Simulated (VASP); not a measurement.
The system is Si3C.

```
Si C
1.0
     2.75143    0.00000    0.00000
     0.00000    2.75143    0.00000
     0.00000    0.00000    6.07431
Si C
3 1
Cartesian
  0.0000 0.0000 4.2676
  1.3757 1.3757 0.0000
  0.0000 0.0000 1.8067
  1.3757 1.3757 3.0372
```

- Program: VASP 6.6.1
- Task: relaxation of cell and atoms
- Functional: PBE
- Potentials or basis: VASP PAW PBE potentials, release 64 (Si, C)
- Cutoff: 600 eV
- k mesh: 6 × 6 × 4
- Occupations: gaussian, width 0.1 eV
- Spin: no spin polarisation

At the start: pressure 0.6 GPa; volume 11.50 Å³/atom.

Problem. How do energy, volume and symmetry change on relaxing?

Solution. Over 7 steps the energy falls by 11.4 meV/atom and the volume is 11.62 Å³/atom (+1.1 %); space group P4/mmm (No. 123, to 0.1 Å) before and after.

The path:
| step | energy change (eV) | largest force (eV/Å) | pressure (GPa) | volume (Å³) |
| --- | --- | --- | --- | --- |
| 1 | 0.0000 | 0.4152 | 0.62 | 45.98 |
| 2 | -0.0336 | 0.2894 | 0.48 | 46.28 |
| 3 | 0.1065 | 1.6760 | 1.96 | 47.04 |
| 4 | -0.0433 | 0.1809 | 0.14 | 46.41 |
| 5 | -0.0386 | 0.3721 | 0.10 | 46.61 |
| 6 | -0.0456 | 0.0490 | 0.00 | 46.47 |
| 7 | -0.0457 | 0.0084 | -0.02 | 46.49 |

Final structure:
```
Si C
1.0
     2.79025    0.00000    0.00000
     0.00000    2.79025    0.00000
     0.00000    0.00000    5.97106
Si C
3 1
Direct
  0.00000 0.00000 0.69700
  0.50000 0.50000 0.00000
  0.00000 0.00000 0.30300
  0.50000 0.50000 0.50000
```

Caveat: the k points lie up to 0.38 Å⁻¹ apart in the final cell; the highest band isn't always empty, so the run may have too few bands.

The PBE cell relaxation behind this (4 atoms in its input) took 51 s of wall time on one MPI rank of Intel Xeon Platinum 8488C (Sapphire Rapids). The command was `mpirun -np 1 vasp_std > vasp.out`. The host was shared, so the time is rough.

A second look at the settings:

There is a warning in the output of the VASP run above:

```
Your highest band is occupied at some k-points! Unless you are
performing a calculation for an insulator or semiconductor, without
unoccupied bands, you have included TOO FEW BANDS!! Please increase
the parameter NBANDS in file INCAR to ensure that the highest band
is unoccupied at all k-points. It is always recommended to include
a few unoccupied bands to accelerate the convergence of
molecular-dynamics runs (even for insulators or semiconductors),
since the presence of unoccupied bands improves wavefunction
prediction and helps to suppress 'band-crossings'.
```

With 12 bands the highest one wasn't always empty. A run without an empty band can't tell whether further states should be occupied, and if they should, its results are off.

So the calculation was run again with this line in the INCAR, and nothing else changed:

```
NBANDS = 18
```

The warning no longer appears.

|  | first run | second run |
| --- | --- | --- |
| relaxed volume per atom (Å³) | 11.62 | 11.62 |
| relaxed length of the first cell vector (Å) | 2.790 | 2.790 |
| relaxed length of the third cell vector (Å) | 5.971 | 5.971 |

Here the values hardly move, which could only be known by checking.

Both runs used VASP 6.6.1, the later one in a build with local bug fixes. The second took 58 s on one core of an Intel Xeon 6975P-C, on a shared host.
